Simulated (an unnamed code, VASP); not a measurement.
# CO2 in two plane-wave programs, part 2 of 2

Aim: how closely do two programs agree when they are given the same cell, functional and k mesh? The cell is taken from a series of runs on this material, whose earlier steps may have relaxed, scaled, displaced or heated it; both programs get it as it stands.

VASP 6.6.1 and the unnamed code.

So far: Starting point; VASP: G0W0 gap, PBE.

## (3) the unnamed code: G0W0 gap, PBE

Level of this step: the unnamed code beside VASP: G0W0 on Kohn-Sham DFT, plane waves, PBE (unnamed code).

The unnamed code runs on its PAW soft_1 files.

The same cell, functional and mesh now go to the unnamed code, which takes its cutoff from its data sets.

File input.yaml:

```yaml
crystal:
  lattice:
    - [5.49707328, 0.0, 0.0]
    - [0.0, 5.49707328, 0.0]
    - [0.0, 0.0, 5.49707328]
  atoms:
    - { symbol: C, position: [0.0, 0.0, 0.0] }
    - { symbol: C, position: [0.5, 0.0, 0.5] }
    - { symbol: C, position: [0.5, 0.5, 0.0] }
    - { symbol: C, position: [0.0, 0.5, 0.5] }
    - { symbol: O, position: [0.12253698, 0.12253698, 0.12253698] }
    - { symbol: O, position: [0.37746302, 0.87746302, 0.62253698] }
    - { symbol: O, position: [0.62253698, 0.37746302, 0.87746302] }
    - { symbol: O, position: [0.87746302, 0.62253698, 0.37746302] }
    - { symbol: O, position: [0.87746302, 0.87746302, 0.87746302] }
    - { symbol: O, position: [0.62253698, 0.12253698, 0.37746302] }
    - { symbol: O, position: [0.37746302, 0.62253698, 0.12253698] }
    - { symbol: O, position: [0.12253698, 0.37746302, 0.62253698] }
kpoints:
  mp_grid: { grid: [2, 2, 2] }
hamiltonian:
  xc: pbe
  pseudopotentials: { kind: paw, paw: { folder: soft_1 } }
scf:
  occupations: { method: fixed }
gw:
  n_empty_bands: 692
  ecut_chi: 150.0
  qp_bands: [v4, c4]
  qp_kpoints: band_edges
  screening: { model: contour_deformation }
```

On the command line:

```console
> dft run input.yaml --threads 2 --pin off --max-ram 73728MiB --backend cuda --events-out ev --progress --plain --runs-dir out --devices 1 --max-vram 13GiB
```

Numbers of over 12 decimals in the logs are rounded to 6 here.

Output:

```text
GPUs: using 1 of 1 available (devices: 1).
Engine: dft, x86_64-unknown-linux-gnu
Pseudopotentials: kind: paw
Pseudopotential: C, paw, valence charge 4, recommended cutoff 420 eV (normal), soft_1/C.paw
Pseudopotential: O, paw, valence charge 6, recommended cutoff 420 eV (normal), soft_1/O.paw
Functional definition: PBE
  parameter kappa = 0.804
  parameter beta = 0.066725
  exchange = pbe_x(kappa = kappa, mu = beta*pi^2/3)
  correlation = pbe_c(beta = beta)
device memory: the entry about to start is reckoned to put 1.7 GiB on a device that reports 53.1 GiB free (of which the cap on the GPU budget leaves the run 13.0 GiB)
GPU FFT provider: cuFFT
GPU libraries: cuBLAS 13.8.2, cuFFT 12.4.0, cuSOLVER 12.3.4
Crystal: 12 atoms, lattice volume = 166.110 Å³
Basis set: ecut = 420 eV, 3239 PW (Γ)
Bands: 44, of which v1, the nominal top of the filled ones, is band 32 counted from 1 (31 counted from 0)
Symmetry: 24 space group operations
Space group: Pa-3 (ITA 205), of the structure as read, at distance tolerance 5.5e-5 Å
k-points: 4 of 8
Non-local potential: C, projectors of the file, l = 0: 2, l = 1: 2, l = 2: 1
Non-local potential: O, projectors of the file, l = 0: 2, l = 1: 2, l = 2: 1
PAW form: soft (Blöchl's): semilocal exchange-correlation on the pseudo side does not see the compensation charge
PAW one-centre angular grid: C, 110 points (default); XC on 64 Gauss nodes
PAW one-centre angular grid: O, 110 points (default); XC on 64 Gauss nodes
Initial density: superposition of atomic densities (chi_scale 0.1, normalization cell, long waves kept (reshape's long-wave potential 0.02 eV rms))
Initial wavefunctions: pseudopotential atomic-orbital guess
GPU buffer pool allocated for 64000 grid points (all kernels)
GPU transforms: local potential and band sums: pruned to the plane-wave sphere, on 40×40×40
Functional: x = pbe(κ = 0.804, μ = 0.219515), c = pbe(β = 0.066725)
SCF iter   1: F=—  HF=-5543.038948 eV  |F-HF|=—  |Δ(HF+E_count)|=         —  Δρ=1.00e-1  dr2=1.20e1  ethr=3.10e-3  ⟨swp⟩=4.2  Hψ=617  notcnv=0  defer=21
preconditioner: auto → Resta (q_TF=auto, 2.327 Å⁻¹)  ε∞=2.9  [insulator: Δε(μ)=7.892 eV  Ē_g=16.635 eV  n_scr=32 (ndim 8)  ℏωp=23.0 eV  f_vac=0.064  ε∞_Penn≈2.9]
SCF iter   2: F=—  HF=-5539.931956 eV  |F-HF|=—  |Δ(HF+E_count)|=    3.11e0  Δρ=4.22e-2  dr2=1.60e0  ethr=3.10e-3  ⟨swp⟩=3.0  Hψ=378  notcnv=0  defer=27
SCF iter   3: F=—  HF=-5539.569099 eV  |F-HF|=—  |Δ(HF+E_count)|=   3.63e-1  Δρ=1.69e-2  dr2=3.48e-1  ethr=2.50e-3  ⟨swp⟩=2.2  Hψ=273  notcnv=0  defer=26
SCF iter   4: F=—  HF=-5539.514932 eV  |F-HF|=—  |Δ(HF+E_count)|=   5.42e-2  Δρ=4.24e-3  dr2=1.35e-2  ethr=5.43e-4  ⟨swp⟩=2.2  Hψ=302  notcnv=0  defer=34
SCF iter   5: F=—  HF=-5539.521513 eV  |F-HF|=—  |Δ(HF+E_count)|=   6.58e-3  Δρ=5.36e-4  dr2=4.92e-4  ethr=2.11e-5  ⟨swp⟩=2.5  Hψ=275  notcnv=0  defer=36
SCF iter   6: F=—  HF=-5539.521749 eV  |F-HF|=—  |Δ(HF+E_count)|=   2.35e-4  Δρ=2.13e-4  dr2=4.97e-5  ethr=7.68e-7  ⟨swp⟩=2.0  Hψ=295  notcnv=0  defer=34
SCF iter   7: F=—  HF=-5539.521743 eV  |F-HF|=—  |Δ(HF+E_count)|=   5.63e-6  Δρ=4.16e-5  dr2=2.00e-6  ethr=7.77e-8  ⟨swp⟩=2.0  Hψ=261  notcnv=0  defer=23
SCF iter   8: F=-5539.521743 eV  HF=-5539.521743 eV  |F-HF|=4.72e-9  |Δ(HF+E_count)|=   1.37e-7  Δρ=5.57e-6  dr2=3.36e-8  ethr=1.56e-10  ⟨swp⟩=9.2  Hψ=870  notcnv=0
SCF 1 converged in 8 iterations: F = -5539.521743 eV  dr2 = 3.36e-8
  greatest PAW one-centre occupation: 0.883 electrons in one spin orbital (limit 2), on the O atom at site 11 (counted from 0), in its partial waves of l = 0
device memory: the entry about to start is reckoned to put 2.1 GiB on a device that reports 52.9 GiB free (of which the cap on the GPU budget leaves the run 13.0 GiB)
NSCF: frozen V_eff on 4 k-points
the band table was solved once the SCF had ended and its energy, with any forces and stress, was formed, with the checks that follow a solve (680 applications of the Hamiltonian). They found nothing against the state; the energy, forces and stress were not computed again (output.eigenvalues in the input reference)
device memory: the entry about to start is reckoned to put 4.1 GiB on a device that reports 52.8 GiB free (of which the cap on the GPU budget leaves the run 13.0 GiB)
NSCF: frozen V_eff on 4 k-points
G₀W₀ screening: q 1/4
[... further progress lines ...]
SCF converged after 8 iterations
Free energy (F): -5539.521743 eV
Harris-Foulkes:  -5539.521743 eV  (|F-HF|=4.72e-9)
Internal energy: -5539.521743 eV  (E = F + TS)
E sigma→0 (E₀):  -5539.521743 eV
Fermi energy:    -1.652434 eV
--- Per-component energies (eV) ---
  E_band       = -568.666331
  E_kinetic    = 1681.072949
  E_local      = -4595.341505  (includes V_loc(G=0)·N_el)
  E_nonlocal   = 519.619979
  E_hartree    = 1573.012233
  E_xc         = -744.552333
  E_vxc        = -939.597522  (∫ρ·V_xc dr)
  E_paw        = -1703.663353  (= ΣΔE_a)
  E_vpaw       = -380.462503  (= ΣTr[D̂ρ^β])
  E_aug_tail   = 0.006180  (compensation charges beyond the density's cutoff)
  E_ewald      = -2269.675893
  E_smearing   = -0.000000  (= −TS)
  E_closure    = -0.000000  (closes the sum)
  Σ components = -5539.521743   (vs F -5539.521743, Δ=0.00e0)
--- Band table (eV) ---
  k-point 0: bands = [... 28 lower, -1.8780, -1.8780, -1.6524, -1.6524, 5.2187, 6.3073, 6.3073, 6.3073, ... 8 higher]
  k-point 1: bands = [... 28 lower, -1.9944, -1.9944, -1.7345, -1.7345, 6.2460, 6.2460, 6.5003, 6.5003, ... 8 higher]
  k-point 2: bands = [... 28 lower, -1.9627, -1.9627, -1.9627, -1.9627, 6.2455, 6.2455, 6.2455, 6.2455, ... 8 higher]
  k-point 3: bands = [... 28 lower, -2.0138, -2.0138, -2.0138, -2.0138, 6.2345, 6.2345, 6.2345, 6.2345, ... 8 higher]
--- G₀W₀: contour deformation, 5 samples at zero and on the imaginary axis and 0 off it, 8 q-points, 692 empty bands' worth ---
  eigenvalues of the whole cell's RPA ε∞ on this k-mesh (on a slab, of 1 + 4πα/V) = 1.9452, 1.9452, 1.9452; static W/v taken at q = 0 is 0.514084
  bands read: the sum over 724 bands ends inside a degenerate multiplet in 1 slot, whose members it reads at an even weight; the widest, k=0: bands 724 to 726 (counted from 1) at 1/3 each
  gw.qp_kpoints: band_edges: 4 of 4 stored k-points solved, in 1 pass; an edge of the gap read off the rows below is read off those points alone
    ik  band        ε_KS         Σx   Σc(E_QP)       V_xc       Z   E_QP_lin       E_QP  E_QP is
     0    29     -1.8780   -25.8760     3.2178   -20.4142  0.8140    -4.1606    -4.1219  root
     0    30     -1.8780   -25.8760     3.2178   -20.4142  0.8140    -4.1606    -4.1219  root
     0    31     -1.6524   -26.2247     3.1899   -20.8407  0.8137    -3.8823    -3.8463  root
     0    32     -1.6524   -26.2247     3.1899   -20.8407  0.8137    -3.8823    -3.8463  root
     0    33      5.2187    -6.4686    -3.3097   -11.2590  0.8778     6.7103     6.6994  root
     0    34      6.3073   -11.0059    -3.4427   -17.3055  0.8384     9.2135     9.1642  root
     0    35      6.3073   -11.0059    -3.4427   -17.3055  0.8384     9.2135     9.1642  root
     0    36      6.3073   -11.0059    -3.4427   -17.3055  0.8384     9.2135     9.1642  root
     1    29     -1.9944   -25.7370     3.2405   -20.2305  0.8140    -4.3005    -4.2604  root
     1    30     -1.9944   -25.7370     3.2405   -20.2305  0.8140    -4.3005    -4.2604  root
     1    31     -1.7345   -26.1261     3.2039   -20.7126  0.8137    -3.9809    -3.9440  root
     1    32     -1.7345   -26.1261     3.2039   -20.7126  0.8137    -3.9809    -3.9440  root
     1    33      6.2460   -10.3299    -3.4839   -16.5599  0.8426     9.0368     8.9920  root
     1    34      6.2460   -10.3299    -3.4839   -16.5599  0.8426     9.0368     8.9920  root
     1    35      6.5003   -10.1336    -3.5980   -16.4622  0.8425     9.2770     9.2308  root
     1    36      6.5003   -10.1336    -3.5980   -16.4622  0.8425     9.2770     9.2308  root
     2    29     -1.9627   -25.7887     3.2399   -20.2911  0.8138    -4.2601    -4.2203  root
     2    30     -1.9627   -25.7887     3.2399   -20.2911  0.8138    -4.2601    -4.2203  root
     2    31     -1.9627   -25.7887     3.2399   -20.2911  0.8138    -4.2601    -4.2203  root
     2    32     -1.9627   -25.7887     3.2399   -20.2911  0.8138    -4.2601    -4.2203  root
     2    33      6.2455   -10.2391    -3.4714   -16.4225  0.8435     9.0008     8.9573  root
     2    34      6.2455   -10.2391    -3.4714   -16.4225  0.8435     9.0008     8.9573  root
     2    35      6.2455   -10.2391    -3.4714   -16.4225  0.8435     9.0008     8.9573  root
     2    36      6.2455   -10.2391    -3.4714   -16.4225  0.8435     9.0008     8.9573  root
     3    29     -2.0138   -25.6066     3.2277   -20.1052  0.8144    -4.3279    -4.2875  root
     3    30     -2.0138   -25.6066     3.2277   -20.1052  0.8144    -4.3279    -4.2875  root
     3    31     -2.0138   -25.6066     3.2277   -20.1052  0.8144    -4.3279    -4.2875  root
     3    32     -2.0138   -25.6066     3.2277   -20.1052  0.8144    -4.3279    -4.2875  root
     3    33      6.2345   -10.8974    -3.4242   -17.1563  0.8392     9.1170     9.0692  root
     3    34      6.2345   -10.8974    -3.4242   -17.1563  0.8392     9.1170     9.0692  root
     3    35      6.2345   -10.8974    -3.4242   -17.1563  0.8392     9.1170     9.0692  root
     3    36      6.2345   -10.8974    -3.4242   -17.1563  0.8392     9.1170     9.0692  root
```

The job ended after 9 s (1 × NVIDIA H100 80GB HBM3 (shared by up to 6 runs) with 2 threads of AMD EPYC 7R13 (Zen 3), shared host; peak memory 1.4 GiB).

## (4) Comparison

Known differences besides the potentials themselves: fixed occupations in the unnamed code, narrow Gaussian smearing in VASP; the cutoff is 420 eV in the unnamed code and 440 eV in VASP; VASP leaves aspherical gradient terms in its spheres out (LASPH is not set), the unnamed code keeps them; the unnamed code integrates over frequency by contour deformation, VASP on a grid of NOMEGA points; the unnamed code's G0W0 levels solve the quasiparticle equation, VASP's are linearised. Total energies have different zeros and are not compared.

The two programs side by side:

| quantity | unnamed code | VASP | difference |
| --- | --- | --- | --- |
| G0W0 gap on the mesh (eV) | 10.55 | 10.50 | +0.05 |
| Kohn-Sham gap under it (eV) | 6.87 | 6.84 | +0.03 |

## (5) Outcome

| Quantity | Value |
| --- | --- |
| difference in G0W0 gap on the mesh (G0W0 gap, PBE) | 0.049 eV |

The difference in G0W0 gap on the mesh is 0.049 eV (G0W0 gap, PBE). How closely two codes agree says nothing of how well the functional describes the real material.

[Lines on the potential files, build, host, timing and source positions are cut from VASP's logs without a mark.]

[Logs are printed without paths, hosts, clocks, repeated set-up lines and the standing remarks that a program may print on its own settings, such as how far it seeks lower states.]

[Hosts, paths, dates, database ids (printed as entryN), source tags and the programs' standing remarks are cut or masked in the printed files.]
